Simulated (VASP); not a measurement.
# WS2 in VASP: further runs

The runs below take WS2 through evGW0 quasiparticle levels, equation of state, with PBEsol, HSE06.

Everything below comes from runs of VASP 6.6.1. Logs are shortened: lines on timing, memory, paths and dates and some standing lists are left out, and cuts for length are marked.

## (1) The slab as given

The cell holds a slab with vacuum, 3 atoms: a = 3.184 Å, b = 3.184 Å, c = 16.951 Å, α = 90.00°, β = 90.00°, γ = 120.00°.

## (2) EvGW0 quasiparticle levels, PBEsol

The input, POSCAR:

```
WS2
1.0
    3.1835163552      0.0000000000      0.0000000000
   -1.5917581776      2.7570060369      0.0000000000
    0.0000000000      0.0000000000     16.9505778900
W S
1 2
Direct
    0.0000000000      0.0000000000      0.0000000000
    0.3333333333      0.6666666667      0.0920005100
    0.3333333333      0.6666666667      0.9079994900
```

The input, INCAR.step1:

```
PREC = Accurate
ENCUT = 500
EDIFF = 1E-8
ISMEAR = 0
SIGMA = 0.01
LREAL = False
LASPH = True
NELM = 100
ALGO = Normal
LWAVE = True
LCHARG = False
GGA = PS
KPAR = 4
```

The input, INCAR.step2:

```
PREC = Accurate
ENCUT = 500
EDIFF = 1E-8
ISMEAR = 0
SIGMA = 0.01
LREAL = False
LASPH = True
NELM = 1
ALGO = Exact
LWAVE = True
LCHARG = False
GGA = PS
NBANDS = 433
LOPTICS = True
ISTART = 1
KPAR = 4
```

The input, INCAR.step3:

```
PREC = Accurate
ENCUT = 500
EDIFF = 1E-8
ISMEAR = 0
SIGMA = 0.01
LREAL = False
LASPH = True
ALGO = EVGW0
LWAVE = False
LCHARG = False
GGA = PS
NELMGW = 4
NBANDS = 433
ENCUTGW = 120
NOMEGA = 50
PRECFOCK = Fast
ISTART = 1
NBANDSGW = 21
KPAR = 4
```

The input, KPOINTS:

```
Automatic mesh
0
Gamma
  4 4 1
```

Potentials or basis: VASP PAW PBE potentials, release 64 (W_sv_GW, S_GW).

Started as:

```console
cat potpaw_PBE.64/W_sv_GW/POTCAR potpaw_PBE.64/S_GW/POTCAR > POTCAR
cp INCAR.step1 INCAR
mpirun -np 4 vasp_std > vasp.out
cp INCAR.step2 INCAR
mpirun -np 4 vasp_std > vasp.out
cp INCAR.step3 INCAR
mpirun -np 4 vasp_std > vasp.out
```

OUTCAR:

```text
PREC = Accurate
   ENCUT = 500
   EDIFF = 1E-8
   ISMEAR = 0
   LREAL = False
   LASPH = True
   GGA = PS
   NELMGW = 4
   ENCUTGW = 120
   PRECFOCK = Fast
   ISTART = 1

 ion  position               nearest neighbor table
   1  0.000  0.000  0.000-   2 2.41   3 2.41   2 2.41   3 2.41   2 2.41   3 2.41
   2  0.333  0.667  0.092-   1 2.41   1 2.41   1 2.41
   3  0.333  0.667  0.908-   1 2.41   1 2.41   1 2.41

  LATTYP: Found a hexagonal cell.
 ALAT       =     3.1835163552
 C/A-ratio  =     5.3244827413

  Lattice vectors:

 A1 = (   3.1835163552,   0.0000000000,   0.0000000000)
 A2 = (  -1.5917581776,   2.7570060369,   0.0000000000)
 A3 = (   0.0000000000,   0.0000000000,  16.9505778900)

Analysis of symmetry for initial positions (statically):
=====================================================================
 Subroutine PRICEL returns:
 Original cell was already a primitive cell.

 Routine SETGRP: Setting up the symmetry group for a
 hexagonal supercell.

 Subroutine GETGRP returns: Found 12 space group operations
 (whereof 12 operations were pure point group operations)
 out of a pool of 24 trial point group operations.

The static configuration has the point symmetry D_3h.

Analysis of symmetry for dynamics (positions and initial velocities):
=====================================================================
 Subroutine PRICEL returns:
 Original cell was already a primitive cell.

 Routine SETGRP: Setting up the symmetry group for a
 hexagonal supercell.

 Subroutine GETGRP returns: Found 12 space group operations
 (whereof 12 operations were pure point group operations)
 out of a pool of 24 trial point group operations.

The dynamic configuration has the point symmetry D_3h.

 Subroutine INISYM returns: Found 12 space group operations
 (whereof 12 operations are pure point group operations),
 and found     1 'primitive' translations

----------------------------------------------------------------------------------------

                                     Primitive cell

  volume of cell :     148.7748

  direct lattice vectors                    reciprocal lattice vectors
     3.183516355  0.000000000  0.000000000     0.314118066  0.181356150  0.000000000
    -1.591758178  2.757006037  0.000000000     0.000000000  0.362712300  0.000000000
     0.000000000  0.000000000 16.950577890     0.000000000  0.000000000  0.058995039

  length of vectors
     3.183516355  3.183516355 16.950577890     0.362712300  0.362712300  0.058995039

  position of ions in fractional coordinates (direct lattice)
     0.000000000  0.000000000  0.000000000
     0.333333333  0.666666667  0.092000510
     0.333333333  0.666666667  0.907999490

  ion indices of the primitive-cell ions
   primitive index   ion index
                 1           1
                 2           2
                 3           3

----------------------------------------------------------------------------------------

 KPOINTS: Automatic mesh

Automatic generation of k-mesh.
 Grid dimensions read from file:
 generate k-points for:    4    4    1

 Generating k-lattice:

  Cartesian coordinates                     Fractional coordinates (reciprocal lattice)
     0.078529516  0.045339037  0.000000000     0.250000000 -0.000000000  0.000000000
     0.000000000  0.090678075  0.000000000     0.000000000  0.250000000  0.000000000
     0.000000000  0.000000000  0.058995039     0.000000000  0.000000000  1.000000000

  Length of vectors
     0.090678075  0.090678075  0.058995039

  Shift w.r.t. Gamma in fractional coordinates (k-lattice)
     0.000000000  0.000000000  0.000000000

 Subroutine IBZKPT returns following result:
 ===========================================

 Found      4 irreducible k-points:

 Following reciprocal coordinates:
            Coordinates               Weight
  0.000000  0.000000  0.000000      1.000000
  0.250000  0.000000  0.000000      6.000000
  0.500000  0.000000  0.000000      3.000000
  0.250000  0.250000  0.000000      6.000000
   k-points           NKPTS =      4   k-points in BZ     NKDIM =     16   number of bands    NBANDS=    433
   number of dos      NEDOS =    301   number of ions     NIONS =      3
   total plane-waves  NPLWV =  72576
   dimension x,y,z NGX =    24 NGY =   24 NGZ =  126
   dimension x,y,z NGXF=    48 NGYF=   48 NGZF=  252
   ions per type =               1   2
   NGX,Y,Z   is equivalent  to a cutoff of  12.53, 12.53, 12.36 a.u.
   NGXF,Y,Z  is equivalent  to a cutoff of  25.07, 25.07, 24.72 a.u.
 SYSTEM =  unknown system
   PREC   = accura    normal or accurate (medium, high low for compatibility)
   ISTART =      1    job   : 0-new  1-cont  2-samecut
   ICHARG =      0    charge: 1-file 2-atom 10-const
   ISPIN  =      1    spin polarized calculation?
   LNONCOLLINEAR =      F non collinear calculations
   LSORBIT =      F    spin-orbit coupling
   LASPH  =      T    aspherical Exc in radial PAW
   ENCUT  =  500.0 eV  36.75 Ry    6.06 a.u.   5.80  5.80 30.90*2*pi/ulx,y,z
   NELM   =     60;   NELMIN=  2; NELMDL=  0     # of ELM steps
   EDIFF  = 0.1E-07   stopping-criterion for ELM
   LREAL  =      F    real-space projection
   EDIFFG = 0.1E-06   stopping-criterion for IOM
   NSW    =      0    number of steps for IOM
   IBRION =     -1    ionic relax: 0-MD 1-quasi-New 2-CG
   NFREE  =      0    steps in history (QN), initial steepest desc. (CG)
   ISIF   =      0    stress and relaxation
   ISYM   =      3    0-nonsym 1-usesym 2-fastsym
   POTIM  = 0.5000    time-step for ionic-motion
   TEBEG  =    0.0;   TEEND  =   0.0 temperature during run
   PSTRESS=    0.0 pullay stress
   NELECT =      26.0000    total number of electrons
   NUPDOWN=      -1.0000    fix difference up-down
   EMIN   =  10.00;   EMAX   =-10.00  energy-range for DOS
   EFERMI =   0.00;   METHOD = LEGACY
   ISMEAR =     0;   SIGMA  =   0.01  broadening in eV -4-tet -1-fermi 0-gaus
   EFERMI_NEDOS =   21; number of points for ismear=-14 and -15
   IALGO  =     38    algorithm
   IMIX   =      4    mixing-type and parameters
     AMIX     =   0.40;   BMIX     =  1.00
     AMIX_MAG =   1.60;   BMIX_MAG =  1.00
  volume/ion in A,a.u.               =      49.59       334.66
  Fermi-wavevector in a.u.,A,eV,Ry     =   0.915285  1.729637 11.398226  0.837746
  Thomas-Fermi vector in A             =   2.040009
   LORBIT       =      0    0 simple, 1 ext, 2 COOP (PROOUT), +10 PAW based schemes
   GGA     = PS    functional components
   LHFCALC =     T    Hartree Fock is set to
   PRECFOCK=fast      Normal, Fast or Accurate (Low or Medium for compatibility)
   ENCUT4O =  -1.0   cutoff for four orbital integrals eV
   NKREDX  =     1    reduce k-point grid by
   NKREDY  =     1    reduce k-point grid by
   NKREDZ  =     1    reduce k-point grid by
   AEXX    =    1.0000 exact exchange contribution
   HFSCREEN=    0.0000 screening length (either q_TF or 0.3 A-1)
   HFSCREENC=   0.0000 screening length for correlation (either q_TF or 0.3 A-1)
   ENCUTFOCK=  -1.0 apply spherical cutoff to Coloumb kernel
   IVDW    =     0    specifies the selected vdW correction
   LEPSILON=     F    determine dielectric tensor
   LRPA    =     F    only Hartree local field effects (RPA)
   LRPAFORCE           =     F    calculate RPA forces
   ENCUTGW             = 120.0    cutoff for response function in eV
   ENCUTGWSOFT         =  96.0    soft cutoff for Coulomb kernel in GW response function in eV
   ENCUTLF             =  -1.0    cutoff for local field effects
   NELMGW              =     4    number of iterations in solving QP/BSE equation
   NELMHF              =     1    number of iterations in the inner HF iteration
   NKREDLFX            =     1    NKREDLFY  =   1   NKREDLFZ  =   1
 non-spin polarized calculation
 Gauss-broadening in eV      SIGMA  =   0.01
  energy-cutoff  :      500.00
  volume of cell :      148.77
 maximum number of plane-waves:      3788
 NGX is ok and might be reduce to    24
  NGX = 14; NGY = 14; NGZ = 80
   NGX = 11   NGY = 11   NGZ = 61
 maximum number of plane-waves:       454
 NGX is ok and might be reduce to    14

 QP shifts <psi_nk| G(iteration)W_0 |psi_nk>: iteration 1
 for sc-GW calculations column KS-energies equals QP-energies in previous step
 and V_xc(KS)=  KS-energies - (<T + V_ion + V_H > + <T+V_H+V_ion>^1  + <V_x>^1)

 k-point   1 :       0.0000    0.0000    0.0000
  band No.  KS-energies  QP-energies   sigma(KS)   V_xc(KS)     V^pw_x(r,r')   Z            occupation Imag(sigma)

      1     -75.1059     -76.1329     -24.4739     -22.7339     -38.6712       0.5902       2.0000       2.6703
      2     -39.3490     -40.7350     -23.4909     -21.4853     -31.8819       0.6911       2.0000       1.5300
      3     -39.1951     -40.5117     -23.5516     -21.6358     -31.7682       0.6873       2.0000       1.2678
      4     -39.1951     -40.5117     -23.5516     -21.6358     -31.7682       0.6873       2.0000       1.2678
      5     -15.9136     -16.9084     -14.8620     -13.4928     -21.7262       0.7266       2.0000       1.9087
      6     -14.2260     -15.2752     -15.1815     -13.7334     -21.4856       0.7246       2.0000       1.6412
[... 13 lines left out ...]
     20       4.4592       4.2043      -2.6449      -2.3607      -0.7920       0.8970       0.0000      -0.1911
     21       5.6204       5.2743      -3.1437      -2.7583      -1.2330       0.8979       0.0000      -0.1951

 k-point   2 :       0.2500    0.0000    0.0000
  band No.  KS-energies  QP-energies   sigma(KS)   V_xc(KS)     V^pw_x(r,r')   Z            occupation Imag(sigma)

      1     -75.0976     -76.1290     -24.4794     -22.7395     -38.6662       0.5928       2.0000       2.6606
      2     -39.3645     -40.6920     -23.4326     -21.5013     -31.8114       0.6874       2.0000       1.4379
      3     -39.3178     -40.7058     -23.5208     -21.5145     -31.8836       0.6918       2.0000       1.4803
      4     -39.2348     -40.5540     -23.5272     -21.6069     -31.7813       0.6870       2.0000       1.3010
      5     -14.9814     -15.9789     -15.1473     -13.7712     -21.6556       0.7250       2.0000       1.6972
      6     -13.8941     -14.9129     -15.3272     -13.9237     -21.5495       0.7259       2.0000       1.5705
[... 13 lines left out ...]
     20       6.1991       6.4794      -6.6536      -6.9800      -3.5165       0.8588       0.0000      -0.3212
     21       6.9832       7.2276      -6.3702      -6.6542      -3.2770       0.8608       0.0000      -0.3702

 k-point   3 :       0.5000    0.0000    0.0000
  band No.  KS-energies  QP-energies   sigma(KS)   V_xc(KS)     V^pw_x(r,r')   Z            occupation Imag(sigma)

      1     -75.0892     -76.1269     -24.4852     -22.7452     -38.6611       0.5964       2.0000       2.6509
      2     -39.5292     -40.8639     -23.3178     -21.3751     -31.8632       0.6871       2.0000       1.6032
      3     -39.2866     -40.6774     -23.5497     -21.5440     -31.8807       0.6935       2.0000       1.4288
      4     -39.2743     -40.5933     -23.5015     -21.5784     -31.7981       0.6858       2.0000       1.3349
      5     -13.7739     -14.7559     -15.6231     -14.2728     -21.7206       0.7272       2.0000       1.4550
      6     -13.4920     -14.4642     -15.5470     -14.2046     -21.6713       0.7242       2.0000       1.4878
[... 13 lines left out ...]
     20       6.7373       7.5403      -9.1687     -10.1447      -4.9612       0.8228       0.0000      -0.4609
     21       7.9857       8.5906      -8.0796      -8.8048      -4.2385       0.8341       0.0000      -0.4989
[... 285 lines left out ...]
      1     -76.7678     -76.8291     -24.5271     -52.3440     -38.6611       0.5934       2.0000       2.6396
      2     -41.3686     -41.4015     -23.2627     -18.1541     -31.8632       0.6838       2.0000       1.6313
      3     -41.1849     -41.2169     -23.4889     -17.7426     -31.8807       0.6881       2.0000       1.4537
      4     -41.0952     -41.1276     -23.4466     -17.6960     -31.7981       0.6839       2.0000       1.3582
      5     -15.0461     -15.0579     -15.5611       0.4989     -21.7206       0.7273       2.0000       1.4901
      6     -14.7571     -14.7689     -15.4860       0.7126     -21.6713       0.7243       2.0000       1.5221
[... 13 lines left out ...]
     20       7.6045       7.6045      -9.2775      16.8820      -4.9612       0.8199       0.0000      -0.4772
     21       8.6483       8.6485      -8.1419      16.7905      -4.2385       0.8326       0.0000      -0.5015

 k-point   4 :       0.2500    0.2500    0.0000
  band No. old QP-enery  QP-energies   sigma(KS)   T+V_ion+V_H  V^pw_x(r,r')   Z            occupation Imag(sigma)

      1     -76.7670     -76.8290     -24.5272     -52.3438     -38.6612       0.5963       2.0000       2.6397
      2     -41.3032     -41.3359     -23.3060     -18.0450     -31.8380       0.6846       2.0000       1.5651
      3     -41.1670     -41.1994     -23.4039     -17.8106     -31.8115       0.6837       2.0000       1.4238
      4     -41.1855     -41.2177     -23.4894     -17.7430     -31.8832       0.6865       2.0000       1.4549
      5     -15.0864     -15.0982     -15.5367       0.4341     -21.6885       0.7271       2.0000       1.4928
      6     -14.7356     -14.7473     -15.4945       0.7428     -21.6713       0.7259       2.0000       1.5171
[... 13 lines left out ...]
     20       7.7699       7.7700      -6.0668      13.8368      -2.7962       0.8490       0.0000      -0.3451
     21       7.9987       7.9988      -5.5515      13.5503      -2.5679       0.8658       0.0000      -0.3597
```

It took 9.9 min on 4 MPI ranks of Intel Xeon Platinum 8488C (Sapphire Rapids), shared host; peak memory 2 GiB.

Results:

- Band gap on the k mesh, mean-field level: 2.36 eV, indirect (least direct gap 2.89 eV)
- Quasiparticle gap: 3.86 eV
- Least direct quasiparticle gap: 4.55 eV

Mean-field levels at points of the mesh, in eV from the valence-band top:
```tsv
k point	band 10	band 11	band 12	band 13	band 14	band 15	band 16	band 17
(0.00, 0.00, 0.00)	-2.06	-1.64	-1.64	0.00	2.89	2.89	3.09	3.09
(0.50, 0.00, 0.00)	-3.44	-2.08	-1.27	-0.92	2.84	3.31	4.03	4.77
```

Quasiparticle gap after each update of the energies (eV): 3.70, 3.84, 3.86, 3.86

Caveat: the k mesh is coarse (spacing up to 0.57 Å⁻¹), so the values aren't converged; screening cutoff and mesh are small and nothing is extrapolated, so the quasiparticle values aren't converged; spin-orbit coupling is left out, which moves the levels of the heavy elements.

(Part 1 of 2 ends here.)

Refining the calculation:

There is a fault in the input of one of the VASP runs behind these results (WS2, GW on PBEsol, 4×4×1 mesh). The frequency grid, with NOMEGA = 50 and OMEGAMAX left to VASP, is too coarse. By default VASP stretches the grid to reach the deepest valence level, and W_sv_GW holds deep semicore states, so few points are left for the transitions near the gap.

The run was repeated with these lines in the INCAR, all else as before:

```
NOMEGA = 96
OMEGAMAX = 30
```

A third run, with NOMEGA = 192, tests whether that is enough.

|  | first run | second run | third run |
| --- | --- | --- | --- |
| quasiparticle gap (eV) | 3.86 | 3.57 | 3.56 |
| least direct quasiparticle gap (eV) | 4.55 | 4.25 | 4.24 |

The coarse grid made the gap 0.29 eV wider than the second run's. Refining further moves it by only 0.01 eV, so about 3.56 eV is the value to keep from these settings. The k mesh, the bands and the response cutoff are unchanged, so this says nothing about their convergence.

All runs used VASP 6.6.1, the later ones in a build with local bug fixes that don't change this comparison. The second took 24 min on one core of an Intel Xeon 6975P-C, on a shared host.
